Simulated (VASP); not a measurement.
# G0W0 gap of WS2 (Tungstenite) against strain, part 3 of 5

Wanted: the deformation potential of the gap of WS2 (Tungstenite), from G0W0. The cell has space group P6_3/mmc. The start is a cell from a database of measured crystal structures.

VASP 6.6.1, plane waves and PAW; the level of theory is named at each step.

So far, gap on the k-mesh (eV): step 4 (empty bands) 1.04.

The database entry behind the starting cell differs from later determinations by our own check (an axis about 1.4 % long against later determinations), so it need not match the best structure at ambient conditions.

## 5. G0W0

This step: G0W0 on PBE, no spin polarisation; plane waves and PAW (W_sv_GW, S_GW) (VASP 6.6.1).

G0W0 keeps orbitals and screening fixed and shifts each of the lowest NBANDSGW levels once.

Contents of INCAR:

```
SYSTEM = WS2
PREC = Accurate
ENCUT = 340
ISMEAR = 0
SIGMA = 0.01
LREAL = .FALSE.
GGA = PE
NBANDS = 328
LASPH = .TRUE.
ALGO = EVGW0
NELMGW = 1
ENCUTGW = 120
NOMEGA = 48
PRECFOCK = Fast
NBANDSGW = 40
LWAVE = .FALSE.
LCHARG = .FALSE.
```

Contents of POSCAR:

```
WS2
1.0
    3.1800000000      0.0000000000      0.0000000000
   -1.5900000000      2.7539607840      0.0000000000
    0.0000000000      0.0000000000     12.5000000000
W S
2 4
Direct
    0.6666666667      0.3333333333      0.7500000000
    0.3333333333      0.6666666667      0.2500000000
    0.6666666667      0.3333333333      0.3752671102
    0.3333333333      0.6666666667      0.8752671102
    0.6666666667      0.3333333333      0.1247328898
    0.3333333333      0.6666666667      0.6247328898
```

Contents of KPOINTS:

```
Automatic mesh
0
Gamma
6 6 1
0 0 0
```

The projector-augmented-wave data sets are W_sv_GW and S_GW (PBE family, release 64).

Launch:

```sh
mpirun -np 8 vasp_std
```

Log:

```text
[banner, memory and clock lines left out]
running    8 mpi-ranks, on    1 nodes
 distrk:  each k-point on    8 cores,    1 groups
 distr:  one band on    1 cores,    8 groups

 POSCAR found type information on POSCAR W S
 POSCAR found :  2 types and       6 ions
 [... a notice as in an earlier step ...]

|                                                                             |
|           W    W    AA    RRRRR   N    N  II  N    N   GGGG   !!!           |
|           W    W   A  A   R    R  NN   N  II  NN   N  G    G  !!!           |
|           W    W  A    A  R    R  N N  N  II  N N  N  G       !!!           |
|           W WW W  AAAAAA  RRRRR   N  N N  II  N  N N  G  GGG   !            |
|           WW  WW  A    A  R   R   N   NN  II  N   NN  G    G                |
|           W    W  A    A  R    R  N    N  II  N    N   GGGG   !!!           |
|                                                                             |
|     The default for ENCUTGWSOFT is different in this version of VASP.       |
|     please manually set ENCUTGWSOFT =120 in the INCAR file.                 |
|                                                                             |

 LDA part: xc-table for (Slater+PW92), standard interpolation
 found WAVECAR, reading the header
 POSCAR, INCAR and KPOINTS ok, starting setup
 FFT: planning ... GRIDC
 FFT: planning ... GRID_SOFT
 FFT: planning ... GRID
 reading WAVECAR
 the WAVECAR file was read successfully
 initial charge from wavefunction
 available memory per node:     60.37 GB, setting MAXMEM to     61817

 The Fermi energy was updated, please check that it is located mid-gap
 values below the HOMO (VB) or above the LUMO (CB) will cause erroneous energies
 E-fermi :   8.0098

 calculate exact exchange contribution
 the WAVEDER file was read successfully
|                                                                             |
|           W    W    AA    RRRRR   N    N  II  N    N   GGGG   !!!           |
|           W    W   A  A   R    R  NN   N  II  NN   N  G    G  !!!           |
|           W    W  A    A  R    R  N N  N  II  N N  N  G       !!!           |
|           W WW W  AAAAAA  RRRRR   N  N N  II  N  N N  G  GGG   !            |
|           WW  WW  A    A  R   R   N   NN  II  N   NN  G    G                |
|           W    W  A    A  R    R  N    N  II  N    N   GGGG   !!!           |
|                                                                             |
|     Automatic setting of frequency mesh for GW failed. Frequency mesh       |
|     properly not suitable for determining QP energies. Consider             |
|     increasing number of kpoints.                                           |
|                                                                             |

energies w=
    0.000    0.000    1.120    0.000    2.235    0.000    3.341    0.000
    4.435    0.000    5.512    0.000    6.572    0.000    7.612    0.000
    8.633    0.000    9.635    0.000   10.619    0.000   11.587    0.000
   12.542    0.000   13.485    0.000   14.420    0.000   15.350    0.000
   16.278    0.000   17.210    0.000   18.148    0.000   19.098    0.000
   20.063    0.000   21.050    0.000   22.065    0.000   23.113    0.000
   24.204    0.000   25.345    0.000   26.546    0.000   27.820    0.000
   29.182    0.000   30.645    0.000   32.233    0.000   33.970    0.000
   35.888    0.000   38.026    0.000   40.435    0.000   43.185    0.000
   46.360    0.000   50.085    0.000   54.527    0.000   59.927    0.000
   66.644    0.000   75.237    0.000   86.619    0.000  102.401    0.000
  125.701    0.000  163.469    0.000  234.946    0.000  420.484    0.000
 responsefunction array rank=     344
 LDA part: xc-table for (Slater+PW92), standard interpolation

 min. memory requirement per mpi rank    236.5 MB, per node   1891.6 MB

 allocating   6 responsefunctions rank=   344
 shmem allocating  48 responsefunctions rank=   344
 response function shared by NCSHMEM nodes    1
 Doing            6  frequencies on each core in blocks of           48
NQ=   1    0.0000    0.0000    0.0000,
|.........|.........|.........|.........|.........|.........|.........|.........
 performed        749000 updates of chi_q(r,r)
 total number of BLAS operations        602.15 Gflops
NQ=   2    0.1667    0.0000    0.0000,
|.........|.........|.........|.........|.........|.........|.........|.........
 performed       2101000 updates of chi_q(r,r)
 total number of BLAS operations       1675.80 Gflops
NQ=   3    0.3333    0.0000    0.0000,
|.........|.........|.........|.........|.........|.........|.........|.........
 performed       3453000 updates of chi_q(r,r)
 total number of BLAS operations       2904.66 Gflops
NQ=   4    0.5000    0.0000    0.0000,
|.........|.........|.........|.........|.........|.........|.........|.........
 performed       4464000 updates of chi_q(r,r)
 total number of BLAS operations       3807.30 Gflops
NQ=   5    0.1667    0.1667    0.0000,
|.........|.........|.........|.........|.........|.........|.........|.........
 performed       5816000 updates of chi_q(r,r)
 total number of BLAS operations       4978.50 Gflops
NQ=   6    0.3333    0.1667    0.0000,
|.........|.........|.........|.........|.........|.........|.........|.........
 performed       7325000 updates of chi_q(r,r)
 total number of BLAS operations       6262.30 Gflops
NQ=   7    0.3333    0.3333    0.0000,
|.........|.........|.........|.........|.........|.........|.........|.........
 performed       8205000 updates of chi_q(r,r)
 total number of BLAS operations       6934.66 Gflops
 resolving degeneracies of screened two electron integrals

 calculate QP shifts <psi_nk| G(iteration)W_0 |psi_nk>: iteration 1
 entering main loop
```

The job ended after 3.3 min (8 MPI ranks of Intel Xeon Platinum 8259CL at 2.50GHz (Skylake/Cascade Lake), shared host; peak memory 2.4 GiB; 21 min of CPU time).

Parts of OUTCAR (step 5):

```text
   k-points           NKPTS =      7   k-points in BZ     NKDIM =     36   number of bands    NBANDS=    328

   NELECT =      52.0000    total number of electrons

 E-fermi :   8.0098

 QP shifts <psi_nk| G(iteration)W_0 |psi_nk>: iteration 1
 for sc-GW calculations column KS-energies equals QP-energies in previous step
 and V_xc(KS)=  KS-energies - (<T + V_ion + V_H > + <T+V_H+V_ion>^1  + <V_x>^1)
 k-point   1 :       0.0000    0.0000    0.0000
  band No.  KS-energies  QP-energies   sigma(KS)   V_xc(KS)     V^pw_x(r,r')   Z            occupation Imag(sigma)
    ...
     23       5.2489       4.9290     -15.5884     -15.1738     -17.1641       0.7716       2.0000       0.2826
     24       5.9264       5.4062     -14.3745     -13.6992     -16.3800       0.7704       2.0000       0.3133
     25       6.3939       6.1321     -14.3682     -14.0305     -15.2833       0.7751       2.0000       0.2222
     26       7.4879       7.3442     -15.3735     -15.1873     -15.8633       0.7712       2.0000       0.1521
     27       9.7408      10.3129     -14.1857     -14.9235     -10.2891       0.7755       0.0000      -0.3257
     28       9.7408      10.3129     -14.1857     -14.9235     -10.2891       0.7755       0.0000      -0.3257
     29       9.7490      10.3154     -14.1199     -14.8502     -10.2047       0.7755       0.0000      -0.3273
     30       9.7490      10.3154     -14.1199     -14.8502     -10.2047       0.7755       0.0000      -0.3273
    ...

 k-point   2 :       0.1667    0.0000    0.0000
  band No.  KS-energies  QP-energies   sigma(KS)   V_xc(KS)     V^pw_x(r,r')   Z            occupation Imag(sigma)
    ...
     23       5.1835       4.6729     -14.2628     -13.6014     -16.2654       0.7720       2.0000       0.3240
     24       6.0071       5.5099     -14.3990     -13.7538     -16.3555       0.7706       2.0000       0.3031
     25       6.3169       6.0737     -14.7361     -14.4216     -15.7493       0.7732       2.0000       0.2324
     26       6.6841       6.4815     -15.0227     -14.7603     -15.8725       0.7721       2.0000       0.2045
     27       9.0599       9.4869     -13.6141     -14.1642      -9.9263       0.7763       0.0000      -0.3041
     28       9.4832       9.9745     -14.2521     -14.8893     -10.5672       0.7711       0.0000      -0.3211
     29       9.5985      10.1687     -14.0992     -14.8306     -10.0754       0.7796       0.0000      -0.3267
     30       9.6769      10.1902     -14.4369     -15.1034     -10.6290       0.7702       0.0000      -0.3412
    ...

[... 8 parts as in an earlier step ...]

[... 6 further parts left out ...]
```

This step gave:

| Property | Result |
| --- | --- |
| quasiparticle gap on the mesh | 1.576 eV |
| smallest direct quasiparticle gap on the mesh | 2.379 eV |
| gap of the starting orbitals on the mesh | 1.044 eV |

GW takes the gap from 1.044 to 1.576 eV. Spin-orbit coupling is left out. The value holds for 328 bands, ENCUTGW = 120 eV and this mesh, and isn't shown to be converged in them. VASP warns that the automatic setting of its frequency mesh failed and advises more k points, so the value is in doubt.

## 6. Ground state of a strained cell, scale 0.94

This step: PBE, no spin polarisation; plane waves and PAW (W_sv_GW, S_GW) (VASP 6.6.1).

The volume is scaled by 0.94, at the same cutoff, mesh and band count, and the chain is run again.

Contents of INCAR:

```
SYSTEM = WS2
PREC = Accurate
ENCUT = 340
EDIFF = 1E-08
NELM = 100
ISMEAR = 0
SIGMA = 0.01
LREAL = .FALSE.
ALGO = Normal
GGA = PE
NBANDS = 32
LASPH = .TRUE.
LORBIT = 11
LWAVE = .TRUE.
LCHARG = .FALSE.
KPAR = 4
```

Changes to POSCAR since step 5:

```diff
@@ -2,5 +2,5 @@
 1.0
-    3.1800000000      0.0000000000      0.0000000000
-   -1.5900000000      2.7539607840      0.0000000000
-    0.0000000000      0.0000000000     12.5000000000
+    3.1150838257      0.0000000000      0.0000000000
+   -1.5575419129      2.6977417280      0.0000000000
+    0.0000000000      0.0000000000     12.2448263589
 W S
```

KPOINTS is that of step 5.

Launch:

```sh
mpirun -np 8 vasp_std
```

Log:

```text
[... set-up lines as in an earlier step ...]
 entering main loop
       N       E                     dE             d eps       ncg     rms          rms(c)
DAV:   1     0.358471098492E+03    0.35847E+03   -0.24342E+04   512   0.110E+03
DAV:   2    -0.306196322416E+02   -0.38909E+03   -0.38211E+03   600   0.322E+02
DAV:   3    -0.550246137647E+02   -0.24405E+02   -0.24306E+02   576   0.840E+01
DAV:   4    -0.558947801738E+02   -0.87017E+00   -0.86959E+00   632   0.157E+01
DAV:   5    -0.559082376737E+02   -0.13457E-01   -0.13453E-01   576   0.210E+00    0.108E+02
DAV:   6    -0.513292535020E+02    0.45790E+01   -0.23144E+01   520   0.208E+01    0.964E+01
DAV:   7    -0.524769456774E+02   -0.11477E+01   -0.16256E+01   560   0.171E+01    0.411E+01
DAV:   8    -0.509401266237E+02    0.15368E+01   -0.65245E+00   512   0.111E+01    0.358E+00
DAV:   9    -0.509941736207E+02   -0.54047E-01   -0.60758E-01   584   0.316E+00    0.146E+00
DAV:  10    -0.509908196296E+02    0.33540E-02   -0.18161E-02   544   0.710E-01    0.100E+00
DAV:  11    -0.509879516079E+02    0.28680E-02   -0.10798E-02   576   0.501E-01    0.133E+00
DAV:  12    -0.509881294658E+02   -0.17786E-03   -0.20413E-03   568   0.240E-01    0.126E+00
DAV:  13    -0.509881079215E+02    0.21544E-04   -0.12380E-04   600   0.560E-02    0.343E-01
DAV:  14    -0.509881230155E+02   -0.15094E-04   -0.46107E-05   584   0.323E-02    0.121E-01
DAV:  15    -0.509881171293E+02    0.58862E-05   -0.29065E-05   608   0.242E-02    0.278E-02
DAV:  16    -0.509881171954E+02   -0.66075E-07   -0.31685E-06   592   0.784E-03    0.917E-03
DAV:  17    -0.509881169090E+02    0.28645E-06   -0.11503E-06   616   0.474E-03    0.434E-03
DAV:  18    -0.509881170580E+02   -0.14902E-06   -0.13804E-07   504   0.171E-03    0.766E-03
DAV:  19    -0.509881170859E+02   -0.27914E-07   -0.58533E-09   368   0.418E-04    0.371E-03
DAV:  20    -0.509881170965E+02   -0.10628E-07   -0.27472E-09   320   0.273E-04    0.428E-04
DAV:  21    -0.509881171010E+02   -0.45102E-08   -0.58679E-10   344   0.141E-04
   1 F= -.50988117E+02 E0= -.50988117E+02  d E =-.580258-148
 writing wavefunctions
```

It took 12 s on 8 MPI ranks; peak memory 1.3 GiB; 75 s of CPU time.

From OUTCAR (step 6):

```text
   ENCUT  =  340.0 eV  24.99 Ry    5.00 a.u.   4.68  4.68 18.41*2*pi/ulx,y,z

   NELECT =      52.0000    total number of electrons

 E-fermi :   8.5351

 k-point     1 :       0.0000    0.0000    0.0000
  band No.  band energies     occupation
    ...
     22       5.9347      2.00000
     23       5.9347      2.00000
     24       6.7216      2.00000
     25       7.0367      2.00000
     26       8.3527      2.00000
     27      10.6844      0.00000
     28      10.6844      0.00000
     29      10.6884      0.00000
     30      10.6885      0.00000
     31      10.8491      0.00000
    ...

  Total        6.9451291      6.9451291      8.9689271     -0.0000000      0.0000000      0.0000000
  in kB      108.1354694    108.1354694    139.6459472     -0.0000000      0.0000000      0.0000000
  external PRESSURE =     118.6389620 kB  Pullay stress =       0.0000000 kB

 POSITION                                       TOTAL-FORCE (eV/Angst)
 -----------------------------------------------------------------------------------
      1.55754      0.89925      9.18362        -0.000000      0.000000      0.000000
     -0.00000      1.79849      3.06121         0.000000     -0.000000      0.000000
      1.55754      0.89925      4.59508        -0.000000     -0.000000      1.255869
     -0.00000      1.79849     10.71749        -0.000000     -0.000000      1.255869
      1.55754      0.89925      1.52733         0.000000      0.000000     -1.255869
     -0.00000      1.79849      7.64975         0.000000      0.000000     -1.255869
 -----------------------------------------------------------------------------------
    total drift:                               -0.000000      0.000000     -0.000000

  FREE ENERGIE OF THE ION-ELECTRON SYSTEM (eV)
  ---------------------------------------------------
  free  energy   TOTEN  =       -50.9881171010 eV

  energy  without entropy=      -50.9881171010  energy(sigma->0) =      -50.98811710

[... 4 parts as in an earlier step ...]

[... 12 further parts left out ...]
```

Numbers from this step:

| Quantity | Value |
| --- | --- |
| free energy (TOTEN) | -50.9881 eV |
| Fermi energy | 8.535 eV |
| pressure | 11.86 GPa |
| gap on the k-mesh | 0.9854 eV |
| least direct gap on the k-mesh | 1.877 eV |

The run ends at a pressure of 11.86 GPa, with forces up to 1.3 eV/Å.

## 7. Empty bands, scale 0.94

The empty bands are made again, for the run that follows.

Contents of INCAR:

```
SYSTEM = WS2
PREC = Accurate
ENCUT = 340
ISMEAR = 0
SIGMA = 0.01
LREAL = .FALSE.
GGA = PE
NBANDS = 328
LASPH = .TRUE.
ALGO = Exact
NELM = 1
LWAVE = .TRUE.
LCHARG = .FALSE.
LOPTICS = .TRUE.
NEDOS = 1000
CSHIFT = 0.1
```

POSCAR is that of step 6.

KPOINTS is that of step 6.

Launch:

```sh
mpirun -np 8 vasp_std
```

Log:

```text
[... set-up lines as in an earlier step ...]
 entering main loop
       N       E                     dE             d eps       ncg     rms          rms(c)
DIA:   1    -0.509881171026E+02   -0.50988E+02    0.00000E+00     0   0.000E+00
   1 F= -.50988117E+02 E0= -.50988117E+02  d E =-.553234-123
 writing wavefunctions
 optical routines
 imaginary and real dielectric function
 recalculating local potential from charge density
 direction            1
 direction            2
 direction            3
```

The job ended after 14 s (8 MPI ranks; peak memory 1.5 GiB).

Parts of OUTCAR (step 7):

```text
  Total        6.9449168      6.9449168      8.9679197     -0.0000000      0.0000000      0.0000000
  in kB      108.1321632    108.1321632    139.6302629     -0.0000000      0.0000000      0.0000000
  external PRESSURE =     118.6315297 kB  Pullay stress =       0.0000000 kB

 POSITION                                       TOTAL-FORCE (eV/Angst)
 -----------------------------------------------------------------------------------
      1.55754      0.89925      9.18362         0.000000     -0.000000      0.000000
     -0.00000      1.79849      3.06121        -0.000000      0.000000      0.000000
      1.55754      0.89925      4.59508         0.000000      0.000000      1.255886
     -0.00000      1.79849     10.71749         0.000000     -0.000000      1.255886
      1.55754      0.89925      1.52733         0.000000      0.000000     -1.255886
     -0.00000      1.79849      7.64975         0.000000     -0.000000     -1.255886
 -----------------------------------------------------------------------------------
    total drift:                               -0.000000      0.000000     -0.000000

  FREE ENERGIE OF THE ION-ELECTRON SYSTEM (eV)
  ---------------------------------------------------
  free  energy   TOTEN  =       -50.9881171026 eV

  energy  without entropy=      -50.9881171026  energy(sigma->0) =      -50.98811710

[... 2 parts as in an earlier step ...]

[... 1 further part left out ...]
[key lines of the parts left out:]
E-fermi :   8.5186
```

## A fault in the set-up: too few frequencies

The log of the run of step 5 holds a warning that should have been acted on:

```text
 -----------------------------------------------------------------------------
|                                                                             |
|           W    W    AA    RRRRR   N    N  II  N    N   GGGG   !!!           |
|           W    W   A  A   R    R  NN   N  II  NN   N  G    G  !!!           |
|           W    W  A    A  R    R  N N  N  II  N N  N  G       !!!           |
|           W WW W  AAAAAA  RRRRR   N  N N  II  N  N N  G  GGG   !            |
|           WW  WW  A    A  R   R   N   NN  II  N   NN  G    G                |
|           W    W  A    A  R    R  N    N  II  N    N   GGGG   !!!           |
|                                                                             |
|     Automatic setting of frequency mesh for GW failed. Frequency mesh       |
|     properly not suitable for determining QP energies. Consider             |
|     increasing number of kpoints.                                           |
|                                                                             |
 -----------------------------------------------------------------------------
```

NOMEGA = 48 has to cover frequencies up to 420 eV, and near 10 eV its points are 0.98 eV apart. Its first step, 1.12 eV, is too large beside a starting gap of 1.04 eV. The warning suggests more k points, but the grid itself can be refined on the same mesh. Unless CSHIFT is set, fewer frequencies also mean a wider broadening of the response, and a wide broadening shifts the quasiparticle levels.

The cure is more frequencies, with the end of the grid's dense part (OMEGAMAX) set by hand. CSHIFT is fixed as well, or the broadening would change with every grid. After a fresh ground state and empty bands, the GW step runs with these changes:

```diff
-NOMEGA = 48
+NOMEGA = 384
+MAXMEM = 1400
+OMEGAMAX = 30
+CSHIFT = 0.2
```

MAXMEM only caps each rank's memory. Started by `mpirun -np 8 vasp_std`, it gives these band edges in OUTCAR:

```text
 k-point   1 :       0.0000    0.0000    0.0000
  band No.  KS-energies  QP-energies   sigma(KS)   V_xc(KS)     V^pw_x(r,r')   Z            occupation Imag(sigma)
    ...
     26       7.4879       7.3838     -15.3251     -15.1873     -15.8633       0.7550       2.0000       0.0163
    ...
 k-point   5 :       0.1667    0.1667    0.0000
  band No.  KS-energies  QP-energies   sigma(KS)   V_xc(KS)     V^pw_x(r,r')   Z            occupation Imag(sigma)
    ...
     27       8.5317       8.7955     -13.4913     -13.8374      -9.8314       0.7624       0.0000      -0.0354
```

One finer run alone wouldn't show convergence, so it is part of a series:

| run | NOMEGA | OMEGAMAX (eV) | CSHIFT (eV) | spacing near 10 eV (eV) | grid warning | gap (eV) | wall time |
| --- | --- | --- | --- | --- | --- | --- | --- |
| first run | 48 | default | default | 0.98 | yes | 1.576 | 3.3 min |
| the same again | 48 | default | default | 0.98 | yes | 1.576 | 3.2 min |
| test | 192 | 30 | 0.4 | 0.31 | no | 1.425 | 3.8 min |
| test | 192 | 30 | 0.2 | 0.31 | no | 1.417 | 3.7 min |
| rerun | 384 | 30 | 0.2 | 0.15 | no | 1.412 | 4.4 min |

Doubling the grid from 192 to 384 points moves the gap by 5 meV, and the warning is gone. Halving the broadening from 0.4 to 0.2 eV moves it by 8 meV. The rerun is thus converged in the frequency integration to about 0.02 eV. The first run was on 8 MPI ranks of Intel Xeon Platinum 8259CL at 2.50GHz (Skylake/Cascade Lake), shared host. The new runs used another build of VASP 6.6.1, on 8 MPI ranks of AMD EPYC (Zen 4) in a virtual machine, shared host.

The quasiparticle gap on this mesh is 1.41 eV, not 1.58 eV: the first grid put it 0.16 eV (12 %) too high. The GW correction to the starting gap is +0.37 eV in place of +0.53 eV. The smallest direct gap goes from 2.38 to 2.22 eV. Any other number above that rests on the quasiparticle levels is still that of the coarse grid. The reruns keep the bands, response cutoff and k mesh of the first, so they say nothing about convergence in those.

(Continued in part 4 of 5.)

[Lines on the potential files, build, host, timing and source positions are cut from VASP's logs without a mark.]

[Logs are printed without paths, hosts, clocks, repeated set-up lines and the standing remarks that a program may print on its own settings, such as how far it seeks lower states.]

[Hosts, paths, dates, database ids (printed as entryN), source tags and the programs' standing remarks are cut or masked in the printed files.]

[Pressures printed for these runs are not shown converged in the cutoff: they can be off by several GPa and have the wrong sign.]

[In band tables of VASP the shares of atoms and orbitals are scaled to a sum of 1 inside the atoms' spheres.]
